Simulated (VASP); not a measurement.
# CsMgBiO3 (R3m) in VASP: further runs

CsMgBiO3 is run at these levels: PBE; tasks: single point.

All numbers are computed with VASP 6.6.1; they aren't measurements. Logs are shortened: lines on timing, memory, paths and dates and some standing lists are left out, and cuts for length are marked.

**1. The cell of the first run**

The structure is trigonal, space group R3m (No. 160). Conventional cell: a = 6.461 Å, b = 6.461 Å, c = 11.391 Å, α = 90.00°, β = 90.00°, γ = 120.00°. Within 4.4 Å of Cs (site symmetry 3m) lie 9 O at 3.33 to 3.50 Å and 4 Bi at 3.74 to 4.01 Å and 4 Mg at 3.78 to 4.38 Å. Within 2.5 Å of Mg (site symmetry 3m) lie 3 O at 1.91 Å. Within 2.8 Å of Bi (site symmetry 3m) lie 3 O at 2.10 Å. Within 2.5 Å of O (site symmetry m) lie 1 Mg at 1.91 Å and 1 Bi at 2.10 Å.

**2. Single point, PBE**

The input, INCAR:

```
SYSTEM = CsMgBiO3
PREC = Accurate ; ENCUT = 520
EDIFF = 1E-6 ; ISMEAR = 0
SIGMA = 0.01 ; LREAL = .FALSE.
LASPH = .TRUE. ; NELM = 80
ALGO = Normal ; ISIF = 2
LWAVE = .FALSE. ; LCHARG = .FALSE.
GGA = PE ; NBANDS = 31
```

The input, KPOINTS:

```
Automatic mesh
0
G
  4 4 4
  0 0 0
```

The input, POSCAR:

```
CsMgBiO3
1.0
    3.2305170000      1.8651400000      3.7970090000
   -3.2305170000      1.8651400000      3.7970090000
    0.0000000000     -3.7302800000      3.7970090000
Cs Mg Bi O
1 1 1 3
Direct
    0.9172820000      0.9172820000      0.9172820000
    0.3021920000      0.3021920000      0.3021920000
    0.5652990000      0.5652990000      0.5652990000
    0.4913920000      0.9822380000      0.4913920000
    0.4913920000      0.4913920000      0.9822380000
    0.9822380000      0.4913920000      0.4913920000
```

Potentials or basis: VASP PAW PBE potentials, release 64 (Cs_sv, Mg, Bi_d, O).

Command:

```bash
> cat potpaw_PBE.64/Cs_sv/POTCAR potpaw_PBE.64/Mg/POTCAR potpaw_PBE.64/Bi_d/POTCAR potpaw_PBE.64/O/POTCAR > POTCAR
> mpirun -np 1 vasp_std > vasp.out
```

OUTCAR:

```text
SYSTEM = CsMgBiO3
   PREC = Accurate
   ENCUT = 520
   EDIFF = 1E-6
   ISMEAR = 0
   LREAL = .FALSE.
   LASPH = .TRUE.
   NELM = 80
   ISIF = 2
   GGA = PE

 ion  position               nearest neighbor table
   1  0.917  0.917  0.917-
   2  0.302  0.302  0.302-   4 1.91   6 1.91   5 1.91   3 3.00
   3  0.565  0.565  0.565-   4 2.10   6 2.10   5 2.10   2 3.00
   4  0.491  0.982  0.491-   2 1.91   3 2.10
   5  0.491  0.491  0.982-   2 1.91   3 2.10
   6  0.982  0.491  0.491-   2 1.91   3 2.10

  LATTYP: Found a trigonal (rhomboedric) cell.
 ALAT       =     5.3228062359
 COS(alpha) =     0.2632963793

  Lattice vectors:

 A1 = (   3.2305170000,   1.8651400000,   3.7970090000)
 A2 = (  -3.2305170000,   1.8651400000,   3.7970090000)
 A3 = (   0.0000000000,  -3.7302800000,   3.7970090000)

Analysis of symmetry for initial positions (statically):
=====================================================================
 Subroutine PRICEL returns:
 Original cell was already a primitive cell.

 Routine SETGRP: Setting up the symmetry group for a
 trigonal (rhombohedral) supercell.

 Subroutine GETGRP returns: Found  6 space group operations
 (whereof  6 operations were pure point group operations)
 out of a pool of 12 trial point group operations.

The static configuration has the point symmetry C_3v.

Analysis of symmetry for dynamics (positions and initial velocities):
=====================================================================
 Subroutine PRICEL returns:
 Original cell was already a primitive cell.

 Routine SETGRP: Setting up the symmetry group for a
 trigonal (rhombohedral) supercell.

 Subroutine GETGRP returns: Found  6 space group operations
 (whereof  6 operations were pure point group operations)
 out of a pool of 12 trial point group operations.

The dynamic configuration has the point symmetry C_3v.

 Subroutine INISYM returns: Found  6 space group operations
 (whereof  6 operations are pure point group operations),
 and found     1 'primitive' translations

----------------------------------------------------------------------------------------

                                     Primitive cell

  volume of cell :     137.2702

  direct lattice vectors                    reciprocal lattice vectors
     3.230517000  1.865140000  3.797009000     0.154773988  0.089358797  0.087788397
    -3.230517000  1.865140000  3.797009000    -0.154773988  0.089358797  0.087788397
     0.000000000 -3.730280000  3.797009000     0.000000000 -0.178717594  0.087788397

  length of vectors
     5.322806088  5.322806088  5.322806236     0.199115004  0.199115004  0.199114995

  position of ions in fractional coordinates (direct lattice)
     0.917282000  0.917282000  0.917282000
     0.302192000  0.302192000  0.302192000
     0.565299000  0.565299000  0.565299000
     0.491392000  0.982238000  0.491392000
     0.491392000  0.491392000  0.982238000
     0.982238000  0.491392000  0.491392000

  ion indices of the primitive-cell ions
   primitive index   ion index
                 1           1
                 2           2
                 3           3
                 4           4
                 5           5
                 6           6

----------------------------------------------------------------------------------------

 KPOINTS: Automatic mesh

Automatic generation of k-mesh.
 Grid dimensions read from file:
 generate k-points for:    4    4    4

 Generating k-lattice:

  Cartesian coordinates                     Fractional coordinates (reciprocal lattice)
     0.038693497  0.022339699  0.021947099     0.250000000 -0.000000000  0.000000000
    -0.038693497  0.022339699  0.021947099    -0.000000000  0.250000000  0.000000000
     0.000000000 -0.044679399  0.021947099     0.000000000  0.000000000  0.250000000

  Length of vectors
     0.049778751  0.049778751  0.049778749

  Shift w.r.t. Gamma in fractional coordinates (k-lattice)
     0.000000000  0.000000000  0.000000000

 Subroutine IBZKPT returns following result:
 ===========================================

 Found     13 irreducible k-points:

 Following reciprocal coordinates:
            Coordinates               Weight
  0.000000  0.000000  0.000000      1.000000
  0.250000  0.000000  0.000000      6.000000
  0.500000  0.000000  0.000000      3.000000
  0.250000  0.250000  0.000000      6.000000
  0.500000  0.250000  0.000000     12.000000
 -0.250000  0.250000  0.000000      6.000000
  0.500000  0.500000  0.000000      3.000000
  0.250000  0.250000  0.250000      2.000000
  0.500000  0.250000  0.250000      6.000000
 -0.250000  0.250000  0.250000      6.000000
  0.500000  0.500000  0.250000      6.000000
 -0.250000  0.500000  0.250000      6.000000
  0.500000  0.500000  0.500000      1.000000
   k-points           NKPTS =     13   k-points in BZ     NKDIM =     13   number of bands    NBANDS=     31
   number of dos      NEDOS =    301   number of ions     NIONS =      6
   total plane-waves  NPLWV =  64000
   dimension x,y,z NGX =    40 NGY =   40 NGZ =   40
   dimension x,y,z NGXF=    80 NGYF=   80 NGZF=   80
   ions per type =               1   1   1   3
   NGX,Y,Z   is equivalent  to a cutoff of  12.49, 12.49, 12.49 a.u.
   NGXF,Y,Z  is equivalent  to a cutoff of  24.99, 24.99, 24.99 a.u.
 SYSTEM =  CsMgBiO3
   PREC   = accura    normal or accurate (medium, high low for compatibility)
   ISTART =      0    job   : 0-new  1-cont  2-samecut
   ICHARG =      2    charge: 1-file 2-atom 10-const
   ISPIN  =      1    spin polarized calculation?
   LNONCOLLINEAR =      F non collinear calculations
   LSORBIT =      F    spin-orbit coupling
   LASPH  =      T    aspherical Exc in radial PAW
   ENCUT  =  520.0 eV  38.22 Ry    6.18 a.u.   9.90  9.90  9.90*2*pi/ulx,y,z
   NELM   =     80;   NELMIN=  2; NELMDL= -5     # of ELM steps
   EDIFF  = 0.1E-05   stopping-criterion for ELM
   LREAL  =      F    real-space projection
   EDIFFG = 0.1E-04   stopping-criterion for IOM
   NSW    =      0    number of steps for IOM
   IBRION =     -1    ionic relax: 0-MD 1-quasi-New 2-CG
   NFREE  =      0    steps in history (QN), initial steepest desc. (CG)
   ISIF   =      2    stress and relaxation
   ISYM   =      2    0-nonsym 1-usesym 2-fastsym
   POTIM  = 0.5000    time-step for ionic-motion
   TEBEG  =    0.0;   TEEND  =   0.0 temperature during run
   PSTRESS=    0.0 pullay stress
   NELECT =      44.0000    total number of electrons
   NUPDOWN=      -1.0000    fix difference up-down
   EMIN   =  10.00;   EMAX   =-10.00  energy-range for DOS
   EFERMI =   0.00;   METHOD = LEGACY
   ISMEAR =     0;   SIGMA  =   0.01  broadening in eV -4-tet -1-fermi 0-gaus
   EFERMI_NEDOS =   21; number of points for ismear=-14 and -15
   IALGO  =     38    algorithm
   IMIX   =      4    mixing-type and parameters
     AMIX     =   0.40;   BMIX     =  1.00
     AMIX_MAG =   1.60;   BMIX_MAG =  1.00
  volume/ion in A,a.u.               =      22.88       154.39
  Fermi-wavevector in a.u.,A,eV,Ry     =   1.120384  2.117219 17.078857  1.255261
  Thomas-Fermi vector in A             =   2.257030
   LORBIT       =      0    0 simple, 1 ext, 2 COOP (PROOUT), +10 PAW based schemes
   GGA     = PE    functional components
   LHFCALC =     F    Hartree Fock is set to
   AEXX    =    0.0000 exact exchange contribution
   IVDW    =     0    specifies the selected vdW correction
   LEPSILON=     F    determine dielectric tensor
   LRPA    =     F    only Hartree local field effects (RPA)
 non-spin polarized calculation
 Gauss-broadening in eV      SIGMA  =   0.01
  energy-cutoff  :      520.00
  volume of cell :      137.27
 maximum number of plane-waves:      3706
   NGX = 19   NGY = 19   NGZ = 19

 number of electron      44.0000005 magnetization

 Free energy of the ion-electron system (eV)
  ---------------------------------------------------
  ext. energy  EPLUGINS =         0.00000000
  ---------------------------------------------------
  free energy    TOTEN  =       -30.55549956 eV

  energy without entropy =      -30.55549956  energy(sigma->0) =      -30.55549956

 E-fermi :   1.8698     XC(G=0):  -8.4186

 val. band max:        1.7707425743   @ k =   0.5000   0.5000   0.5000
 cond. band min:       4.3188919813   @ k =   0.5000   0.5000   0.5000
 fundamental gap:      2.5481494070
 Fermi energy:         1.8697957529

 k-point     1 :       0.0000    0.0000    0.0000
  band No.  band energies     occupation
      1     -20.5136      2.00000
      2     -20.5136      2.00000
      3     -20.3100      2.00000
      4     -20.2582      2.00000
      5     -20.2582      2.00000
      6     -18.8979      2.00000
[... 23 lines left out ...]
     30       9.4214      0.00000
     31       9.4214      0.00000

 k-point     2 :       0.2500    0.0000    0.0000
  band No.  band energies     occupation
      1     -20.5135      2.00000
      2     -20.5101      2.00000
      3     -20.3100      2.00000
      4     -20.2586      2.00000
      5     -20.2584      2.00000
      6     -18.8899      2.00000
[... 23 lines left out ...]
     30       9.5315      0.00000
     31       9.8688      0.00000

 k-point     3 :       0.5000    0.0000    0.0000
  band No.  band energies     occupation
      1     -20.5134      2.00000
      2     -20.5067      2.00000
      3     -20.3101      2.00000
      4     -20.2590      2.00000
      5     -20.2585      2.00000
      6     -18.8817      2.00000
[... 23 lines left out ...]
     30       9.4664      0.00000
     31       9.5625      0.00000

 k-point     4 :       0.2500    0.2500    0.0000
  band No.  band energies     occupation
      1     -20.5121      2.00000
      2     -20.5073      2.00000
      3     -20.3108      2.00000
      4     -20.2590      2.00000
      5     -20.2583      2.00000
      6     -18.8857      2.00000
[... 23 lines left out ...]
     30       9.4426      0.00000
     31       9.4438      0.00000

 k-point     5 :       0.5000    0.2500    0.0000
  band No.  band energies     occupation
      1     -20.5116      2.00000
      2     -20.5044      2.00000
      3     -20.3109      2.00000
      4     -20.2595      2.00000
      5     -20.2584      2.00000
      6     -18.8778      2.00000
[... 23 lines left out ...]
     30       9.3253      0.00000
     31       9.6186      0.00000

 k-point     6 :      -0.2500    0.2500    0.0000
  band No.  band energies     occupation
      1     -20.5118      2.00000
      2     -20.5083      2.00000
      3     -20.3101      2.00000
      4     -20.2592      2.00000
      5     -20.2584      2.00000
      6     -18.8819      2.00000
[... 23 lines left out ...]
     30       9.3678      0.00000
     31       9.8249      0.00000

 k-point     7 :       0.5000    0.5000    0.0000
  band No.  band energies     occupation
      1     -20.5107      2.00000
      2     -20.5011      2.00000
      3     -20.3116      2.00000
      4     -20.2598      2.00000
      5     -20.2583      2.00000
      6     -18.8737      2.00000
[... 23 lines left out ...]
     30       9.4356      0.00000
     31       9.4587      0.00000

 k-point     8 :       0.2500    0.2500    0.2500
  band No.  band energies     occupation
      1     -20.5074      2.00000
      2     -20.5074      2.00000
      3     -20.3123      2.00000
      4     -20.2585      2.00000
      5     -20.2585      2.00000
      6     -18.8853      2.00000
[... 23 lines left out ...]
     30       9.7895      0.00000
     31       9.7896      0.00000

 k-point     9 :       0.5000    0.2500    0.2500
  band No.  band energies     occupation
      1     -20.5073      2.00000
      2     -20.5039      2.00000
      3     -20.3123      2.00000
      4     -20.2590      2.00000
      5     -20.2587      2.00000
      6     -18.8774      2.00000
[... 23 lines left out ...]
     30       9.6397      0.00000
     31       9.8428      0.00000

 k-point    10 :      -0.2500    0.2500    0.2500
  band No.  band energies     occupation
      1     -20.5087      2.00000
      2     -20.5073      2.00000
      3     -20.3109      2.00000
      4     -20.2594      2.00000
      5     -20.2584      2.00000
      6     -18.8778      2.00000
[... 23 lines left out ...]
     30       9.4756      0.00000
     31       9.5525      0.00000

 k-point    11 :       0.5000    0.5000    0.2500
  band No.  band energies     occupation
      1     -20.5059      2.00000
      2     -20.5011      2.00000
      3     -20.3131      2.00000
      4     -20.2593      2.00000
      5     -20.2586      2.00000
      6     -18.8733      2.00000
[... 23 lines left out ...]
     30       9.6337      0.00000
     31       9.7134      0.00000

 k-point    12 :      -0.2500    0.5000    0.2500
  band No.  band energies     occupation
      1     -20.5084      2.00000
      2     -20.5034      2.00000
      3     -20.3116      2.00000
      4     -20.2596      2.00000
      5     -20.2585      2.00000
      6     -18.8737      2.00000
[... 23 lines left out ...]
     30       9.3452      0.00000
     31       9.7439      0.00000

 k-point    13 :       0.5000    0.5000    0.5000
  band No.  band energies     occupation
      1     -20.5011      2.00000
      2     -20.5011      2.00000
      3     -20.3146      2.00000
      4     -20.2588      2.00000
      5     -20.2588      2.00000
      6     -18.8729      2.00000
[... 23 lines left out ...]
     30       9.9158      0.00000
     31       9.9158      0.00000

------------------------ aborting loop because EDIFF is reached ----------------------------------------

  FORCE on cell =-STRESS in cart. coord.  units (eV):
  Direction    XX          YY          ZZ          XY          YZ          ZX
  --------------------------------------------------------------------------------------
  -------------------------------------------------------------------------------------
  Total       -0.1418963     -0.1418963      0.8458366      0.0000000      0.0000000      0.0000000
  in kB       -1.6561710     -1.6561713      9.8723541      0.0000000      0.0000000      0.0000000
  external PRESSURE =       2.1866706 kB  Pullay stress =       0.0000000 kB

 VOLUME and BASIS-vectors are now :
 -----------------------------------------------------------------------------
  energy-cutoff  :      520.00
  volume of cell :      137.27
      direct lattice vectors                 reciprocal lattice vectors
     3.230517000  1.865140000  3.797009000     0.154773988  0.089358797  0.087788397
    -3.230517000  1.865140000  3.797009000    -0.154773988  0.089358797  0.087788397
     0.000000000 -3.730280000  3.797009000     0.000000000 -0.178717594  0.087788397

 POSITION                                       TOTAL-FORCE (eV/Angst)
 -----------------------------------------------------------------------------------
      0.00000      0.00000     10.44878        -0.000000      0.000000     -0.047466
      0.00000      0.00000      3.44228        -0.000000      0.000000      0.074301
      0.00000      0.00000      6.43934        -0.000000      0.000000      0.265785
     -1.58569      0.91550      7.46121         0.085780     -0.049525     -0.097540
      0.00000     -1.83099      7.46121        -0.000000      0.099050     -0.097540
      1.58569      0.91550      7.46121        -0.085780     -0.049525     -0.097540
 -----------------------------------------------------------------------------------
    total drift:                                0.000000      0.000003     -0.000906

  FREE ENERGIE OF THE ION-ELECTRON SYSTEM (eV)
  ---------------------------------------------------
  free  energy   TOTEN  =       -30.5554995609 eV

  energy  without entropy=      -30.5554995609  energy(sigma->0) =      -30.55549956
```

Run time: 60 s. Hardware: 1 thread of AMD EPYC 7R13 (Zen 3), shared host; peak memory 0.24 GiB.

What came out:

| Property | Result |
| --- | --- |
| Free energy | -30.5555 eV |
| Pressure | 0.2 GPa |
| Largest force | 0.266 eV/Å |
| Band gap on the k mesh | 2.55 eV, direct |

Forces on the atoms (eV/Å):
```
Cs   0.000  0.000 -0.047
Mg   0.000  0.000  0.074
Bi   0.000  0.000  0.266
O    0.086 -0.050 -0.098
O    0.000  0.099 -0.098
O   -0.086 -0.050 -0.098
```

Levels at points of the mesh, in eV from the valence-band top:
| k point | band 18 | band 19 | band 20 | band 21 | band 22 | band 23 | band 24 | band 25 | band 26 | band 27 |
| --- | --- | --- | --- | --- | --- | --- | --- | --- | --- | --- |
| (0.00, 0.00, 0.00) | -1.72 | -1.68 | -1.30 | -1.30 | -0.91 | 2.95 | 4.76 | 4.76 | 5.38 | 5.44 |
| (0.50, 0.00, 0.00) | -1.75 | -1.69 | -1.37 | -1.23 | -0.94 | 3.13 | 4.56 | 4.92 | 5.21 | 5.96 |
| (0.50, 0.50, 0.00) | -1.79 | -1.56 | -1.35 | -1.14 | -0.41 | 3.00 | 3.70 | 4.22 | 5.30 | 6.19 |
| (0.50, 0.50, 0.50) | -1.55 | -1.25 | -1.25 | -0.84 | 0.00 | 2.55 | 2.83 | 2.83 | 4.26 | 7.46 |

Caveat: spin-orbit coupling is left out, which moves the levels of the heavy elements. PBE gaps usually lie below the measured ones, often by a third to a half.

(Continued in part 2 of 2.)
